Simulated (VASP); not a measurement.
# Al8H in VASP: relaxation of the atoms with PBE

Aim: the relaxation of the atoms of Al8H with PBE.

All numbers are computed with VASP 6.6.1; they aren't measurements. Logs are shortened: lines on timing, memory, paths and dates and some standing lists are left out, and cuts for length are marked.

## 1. The cell of the first run

The cell holds a slab with vacuum, 9 atoms: a = 2.854 Å, b = 2.854 Å, c = 31.976 Å, α = 90.00°, β = 90.00°, γ = 120.00°.

## 2. Relaxation of the atoms, PBE

INCAR

```
SYSTEM = Al8H
ALGO     = Fast           ! electronic algorithm
DIPOL    = 0.5 0.5 0.413
EDIFF    = 1E-6           ! SCF threshold, eV
EDIFFG   = -0.025         ! ionic threshold
ENCUT    = 520            ! plane-wave cutoff, eV
GGA      = PE             ! functional
IBRION   = 2              ! ionic algorithm
IDIPOL   = 3            
ISIF     = 2              ! what is computed and relaxed
ISMEAR   = 0              ! smearing method
LASPH    = .True.         ! aspherical terms in the spheres
LCHARG   = .False.        ! write CHGCAR
LDIPOL   = .True.       
LREAL    = .False.        ! projectors in reciprocal space
LWAVE    = .False.        ! write WAVECAR
NELM     = 100            ! most SCF steps
NSW      = 50             ! ionic steps
PREC     = Accurate       ! precision mode
SIGMA    = 0.1            ! smearing width, eV
```

KPOINTS

```
k-points
0
Gamma
  9 9 1
  0 0 0
```

POSCAR

```
Al8H
1.0
    2.8543223330      0.0000000000      0.0000000000
   -1.4271611665      2.4719156510      0.0000000000
    0.0000000000      0.0000000000     31.9760593533
Al H
8 1
Selective dynamics
Direct
    0.3333333333      0.6666666667      0.1250935882  F F F
    0.0000000000      0.0000000000      0.1984546650  F F F
    0.6666666667      0.3333333333      0.2718157419  F F F
    0.0000000000      0.0000000000      0.3451768186  F F F
    0.3333333333      0.6666666667      0.4179469871  F F F
    0.0000000000      0.0000000000      0.4916851455  F F F
    0.6666666667      0.3333333333      0.5654358086  F F F
    0.0000000000      0.0000000000      0.6403559340  T T T
    0.1666666667      0.6666666667      0.6646481491  F F T
```

Potentials or basis: VASP PAW PBE potentials, release 64 (Al, H).

On the command line:

```sh
$ cat potpaw_PBE.64/Al/POTCAR potpaw_PBE.64/H/POTCAR > POTCAR
$ mpirun -np 1 vasp_std > vasp.out
```

OUTCAR:

```text
SYSTEM = Al8H
   EDIFF = 1E-6
   EDIFFG = -0.025
   ENCUT = 520
   GGA = PE
   IBRION = 2
   ISIF = 2
   ISMEAR = 0
   LASPH = .True.
   LREAL = .False.
   NELM = 100
   NSW = 50
   PREC = Accurate

 ion  position               nearest neighbor table
   1  0.333  0.667  0.125-   2 2.87   2 2.87   2 2.87
   2  0.000  0.000  0.198-   1 2.87   1 2.87   1 2.87   3 2.87   3 2.87   3 2.87
   3  0.667  0.333  0.272-   4 2.87   4 2.87   4 2.87   2 2.87   2 2.87   2 2.87
   4  0.000  0.000  0.345-   5 2.85   5 2.85   5 2.85   3 2.87   3 2.87   3 2.87
   5  0.333  0.667  0.418-   4 2.85   4 2.85   4 2.85   6 2.88   6 2.88   6 2.88
   6  0.000  0.000  0.492-   5 2.88   5 2.88   5 2.88   7 2.88   7 2.88   7 2.88
   7  0.667  0.333  0.565-   6 2.88   6 2.88   6 2.88   8 2.91   8 2.91   8 2.91
   8  0.000  0.000  0.640-   9 1.48   9 1.88   7 2.91   7 2.91   7 2.91
   9  0.167  0.667  0.665-   8 1.48   8 1.88

  LATTYP: Found a hexagonal cell.
 ALAT       =     2.8543223330
 C/A-ratio  =    11.2026798738

  Lattice vectors:

 A1 = (   2.8543223330,   0.0000000000,   0.0000000000)
 A2 = (  -1.4271611665,   2.4719156510,   0.0000000000)
 A3 = (   0.0000000000,   0.0000000000,  31.9760593533)

Analysis of symmetry for initial positions (statically):
=====================================================================
 Subroutine PRICEL returns:
 Original cell was already a primitive cell.

 Routine SETGRP: Setting up the symmetry group for a
 hexagonal supercell.

 Subroutine GETGRP returns: Found  1 space group operations
 (whereof  1 operations were pure point group operations)
 out of a pool of 24 trial point group operations.

The static configuration has the point symmetry C_1 .

Analysis of symmetry for dynamics (positions and initial velocities):
=====================================================================
 Subroutine PRICEL returns:
 Original cell was already a primitive cell.

 Routine SETGRP: Setting up the symmetry group for a
 hexagonal supercell.

 Subroutine GETGRP returns: Found  1 space group operations
 (whereof  1 operations were pure point group operations)
 out of a pool of 24 trial point group operations.

The dynamic configuration has the point symmetry C_1 .

Analysis of constrained symmetry for selective dynamics:
=====================================================================
 Subroutine PRICEL returns:
 Original cell was already a primitive cell.

 Routine SETGRP: Setting up the symmetry group for a
 hexagonal supercell.

 Subroutine GETGRP returns: Found  1 space group operations
 (whereof  1 operations were pure point group operations)
 out of a pool of 24 trial point group operations.

The constrained configuration has the point symmetry C_1 .

 Subroutine INISYM returns: Found  1 space group operations
 (whereof  1 operations are pure point group operations),
 and found     1 'primitive' translations

----------------------------------------------------------------------------------------

                                     Primitive cell

  volume of cell :     225.6117

  direct lattice vectors                    reciprocal lattice vectors
     2.854322333  0.000000000  0.000000000     0.350345856  0.202272274  0.000000000
    -1.427161166  2.471915651  0.000000000     0.000000000  0.404544548  0.000000000
     0.000000000  0.000000000 31.976059353     0.000000000  0.000000000  0.031273397

  length of vectors
     2.854322333  2.854322333 31.976059353     0.404544548  0.404544548  0.031273397

  position of ions in fractional coordinates (direct lattice)
     0.333333333  0.666666667  0.125093588
     0.000000000  0.000000000  0.198454665
     0.666666667  0.333333333  0.271815742
     0.000000000  0.000000000  0.345176819
     0.333333333  0.666666667  0.417946987
     0.000000000  0.000000000  0.491685145
     0.666666667  0.333333333  0.565435809
     0.000000000  0.000000000  0.640355934
     0.166666667  0.666666667  0.664648149

  ion indices of the primitive-cell ions
[... 74 lines left out ...]
   ISTART =      0    job   : 0-new  1-cont  2-samecut
   ICHARG =      2    charge: 1-file 2-atom 10-const
   ISPIN  =      1    spin polarized calculation?
   LNONCOLLINEAR =      F non collinear calculations
   LSORBIT =      F    spin-orbit coupling
   LASPH  =      T    aspherical Exc in radial PAW
   ENCUT  =  520.0 eV  38.22 Ry    6.18 a.u.   5.31  5.31 59.45*2*pi/ulx,y,z
   NELM   =    100;   NELMIN=  2; NELMDL= -5     # of ELM steps
   EDIFF  = 0.1E-05   stopping-criterion for ELM
   LREAL  =      F    real-space projection
   EDIFFG = -.3E-01   stopping-criterion for IOM
   NSW    =     50    number of steps for IOM
   IBRION =      2    ionic relax: 0-MD 1-quasi-New 2-CG
   NFREE  =      1    steps in history (QN), initial steepest desc. (CG)
   ISIF   =      2    stress and relaxation
   ISYM   =      2    0-nonsym 1-usesym 2-fastsym
   POTIM  = 0.5000    time-step for ionic-motion
   TEBEG  =    0.0;   TEEND  =   0.0 temperature during run
   PSTRESS=    0.0 pullay stress
   NELECT =      25.0000    total number of electrons
   NUPDOWN=      -1.0000    fix difference up-down
   EMIN   =  10.00;   EMAX   =-10.00  energy-range for DOS
   EFERMI =   0.00;   METHOD = LEGACY
   ISMEAR =     0;   SIGMA  =   0.10  broadening in eV -4-tet -1-fermi 0-gaus
   EFERMI_NEDOS =   21; number of points for ismear=-14 and -15
   IALGO  =     68    algorithm
   IMIX   =      4    mixing-type and parameters
     AMIX     =   0.40;   BMIX     =  1.00
     AMIX_MAG =   1.60;   BMIX_MAG =  1.00
  volume/ion in A,a.u.               =      25.07       169.17
  Fermi-wavevector in a.u.,A,eV,Ry     =   0.786323  1.485935  8.412534  0.618304
  Thomas-Fermi vector in A             =   1.890838
   LORBIT       =      0    0 simple, 1 ext, 2 COOP (PROOUT), +10 PAW based schemes
   GGA     = PE    functional components
   LHFCALC =     F    Hartree Fock is set to
   AEXX    =    0.0000 exact exchange contribution
   IVDW    =     0    specifies the selected vdW correction
   LEPSILON=     F    determine dielectric tensor
   LRPA    =     F    only Hartree local field effects (RPA)
 conjugate gradient relaxation of ions
 non-spin polarized calculation
 RMM-DIIS sequential band-by-band and
 Gauss-broadening in eV      SIGMA  =   0.10
  energy-cutoff  :      520.00
  volume of cell :      225.61
 maximum number of plane-waves:      6109
 NGX is ok and might be reduce to    24
   NGX = 11   NGY = 11   NGZ =119

--------------------------------------- Ionic step        1  -------------------------------------------

 number of electron      24.9999999 magnetization

 Free energy of the ion-electron system (eV)
  ---------------------------------------------------
  ext. energy  EPLUGINS =         0.00000000
  ---------------------------------------------------
  free energy    TOTEN  =       -31.74138004 eV

  energy without entropy =      -31.71744773  energy(sigma->0) =      -31.72941389

------------------------ aborting loop because EDIFF is reached ----------------------------------------

  FORCE on cell =-STRESS in cart. coord.  units (eV):
  Direction    XX          YY          ZZ          XY          YZ          ZX
  --------------------------------------------------------------------------------------
  -------------------------------------------------------------------------------------
  Total        0.4913092      0.1734636      1.9796868     -1.3921186     -1.1217313      1.3317260
  in kB        3.4890231      1.2318483     14.0587099     -9.8861051     -7.9659545      9.4572280
  external PRESSURE =       6.2598604 kB  Pullay stress =       0.0000000 kB
[... 110 lines left out ...]
  FREE ENERGIE OF THE ION-ELECTRON SYSTEM (eV)
  ---------------------------------------------------
  free  energy   TOTEN  =       -32.1669074179 eV

  energy  without entropy=      -32.1371319018  energy(sigma->0) =      -32.15201966

 dipolmoment           0.000000      0.000000      0.006713 electrons x Angstroem

[... ionic steps 4 to 9 ...]

--------------------------------------- Ionic step       10  -------------------------------------------

 number of electron      24.9999999 magnetization

------------------------ aborting loop because EDIFF is reached ----------------------------------------

 vacuum level on the upper side and lower side of the slab       (xc-potential included)        -0.097         0.080

  FORCE on cell =-STRESS in cart. coord.  units (eV):
  Direction    XX          YY          ZZ          XY          YZ          ZX
  --------------------------------------------------------------------------------------
  -------------------------------------------------------------------------------------
  Total       -1.2040580     -1.7031469      1.0697846     -0.0224198     -0.2288388      0.2117796
  in kB       -8.5505963    -12.0948667      7.5970562     -0.1592136     -1.6250942      1.5039491
  external PRESSURE =      -4.3494689 kB  Pullay stress =       0.0000000 kB
[... 73 lines left out ...]
--------------------------------------- Ionic step       12  -------------------------------------------

 number of electron      25.0000001 magnetization

 dipolmoment           0.000000      0.000000     -0.004891 electrons x Angstroem

 Free energy of the ion-electron system (eV)
  ---------------------------------------------------
  ext. energy  EPLUGINS =         0.00000000
  ---------------------------------------------------
  free energy    TOTEN  =       -32.17561655 eV

  energy without entropy =      -32.14807554  energy(sigma->0) =      -32.16184605

 E-fermi :   3.1439     XC(G=0):  -6.6359

 val. band max:        3.1433063166   @ k =  -0.3333  -0.4444   0.0000
 cond. band min:       3.1459104420   @ k =   0.1111   0.3333   0.0000
 fundamental gap:      0.0026041254
 Fermi energy:         3.1439125474

 k-point     1 :       0.0000    0.0000    0.0000
  band No.  band energies     occupation
      1      -8.0042      2.00000
      2      -7.8000      2.00000
      3      -7.3825      2.00000
      4      -6.7819      2.00000
      5      -6.0078      2.00000
      6      -5.0641      2.00000
[... 457 lines left out ...]
      4      -3.0503      2.00000
      5      -2.3168      2.00000
      6      -1.4299      2.00000
[... 9 lines left out ...]
     16       4.2012      0.00000
     17       4.8504      0.00000

 [... further k-points ...]

------------------------ aborting loop because EDIFF is reached ----------------------------------------

 vacuum level on the upper side and lower side of the slab       (xc-potential included)        -0.257        -0.166

  FORCE on cell =-STRESS in cart. coord.  units (eV):
  Direction    XX          YY          ZZ          XY          YZ          ZX
  --------------------------------------------------------------------------------------
  -------------------------------------------------------------------------------------
  Total       -1.2631027     -1.8027448      0.9775694      0.0159976     -0.2184417      0.1827552
  in kB       -8.9699007    -12.8021594      6.9421910      0.1136065     -1.5512595      1.2978330
  external PRESSURE =      -4.9432897 kB  Pullay stress =       0.0000000 kB
[... 24 lines left out ...]
  FREE ENERGIE OF THE ION-ELECTRON SYSTEM (eV)
  ---------------------------------------------------
  free  energy   TOTEN  =       -32.1756165535 eV

  energy  without entropy=      -32.1480755445  energy(sigma->0) =      -32.16184605

 reached required accuracy - stopping structural energy minimisation

 vacuum level on the upper side and lower side of the slab         6.962         7.050
```

Run time: 46 min. Hardware: 1 thread of Oxide Virtual Turin-like, shared host; peak memory 0.42 GiB.

Results:

```
Free energy               : -32.1756 eV
Energy gained by relaxing : 48.2 meV/atom
Ionic steps               : 12
```

The path:
```tsv
step	energy change (eV)	largest force on free atoms (eV/Å)	pressure (GPa)
1	0.0000	3.2276	0.63
2	-0.3995	0.5908	-0.10
3	-0.4255	0.2362	-0.27
4	-0.4270	0.1200	-0.25
5	-0.4269	0.0994	-0.24
6	-0.4278	0.0997	-0.26
7	-0.4299	0.0994	-0.30
8	-0.4324	0.0990	-0.38
9	-0.4314	0.1850	-0.52
10	-0.4329	0.1097	-0.43
11	-0.4341	0.0339	-0.47
12	-0.4342	0.0072	-0.49
```

Final structure:
```
Al H
1.0
     2.85432    0.00000    0.00000
    -1.42716    2.47192    0.00000
     0.00000    0.00000   31.97606
Al H
8 1
Direct
  0.33333 0.66667 0.12509
  0.00000 0.00000 0.19845
  0.66667 0.33333 0.27182
  0.00000 0.00000 0.34518
  0.33333 0.66667 0.41795
  0.00000 0.00000 0.49169
  0.66667 0.33333 0.56544
  0.97301 0.04441 0.63781
  0.16667 0.66667 0.67175
```

Levels at points of the mesh, in eV from the Fermi level:
```csv
k point,band 9,band 10,band 11,band 12,band 13,band 14,band 15,band 16
"(0.00, 0.00, 0.00)",-4.43,-2.84,-1.17,0.55,2.17,3.36,3.82,4.85
```

Caveat: the highest band isn't always empty, so the run may have too few bands.

Checking the settings:

There is a warning in the output of the VASP run above:

```
Your highest band is occupied at some k-points! Unless you are
performing a calculation for an insulator or semiconductor, without
unoccupied bands, you have included TOO FEW BANDS!! Please increase
the parameter NBANDS in file INCAR to ensure that the highest band
is unoccupied at all k-points. It is always recommended to include
a few unoccupied bands to accelerate the convergence of
molecular-dynamics runs (even for insulators or semiconductors),
since the presence of unoccupied bands improves wavefunction
prediction and helps to suppress 'band-crossings'.
```

With 17 bands the highest one wasn't always empty. A run without an empty band can't tell whether further states should be occupied, and if they should, its results are off.

The run was repeated with this line in the INCAR, all else as before:

```
NBANDS = 24
```

The warning no longer appears.

|  | first run | second run |
| --- | --- | --- |
| energy per atom, σ → 0 (eV) | -3.5735 | -3.5737 |
| pressure (GPa) | -0.49 | -0.46 |

Here the changes are small in absolute terms, which could only be known by checking.

Both runs used VASP 6.6.1, the later one in a build with local bug fixes. The second took 19 min on one core of an Intel Xeon 6975P-C, on a shared host.
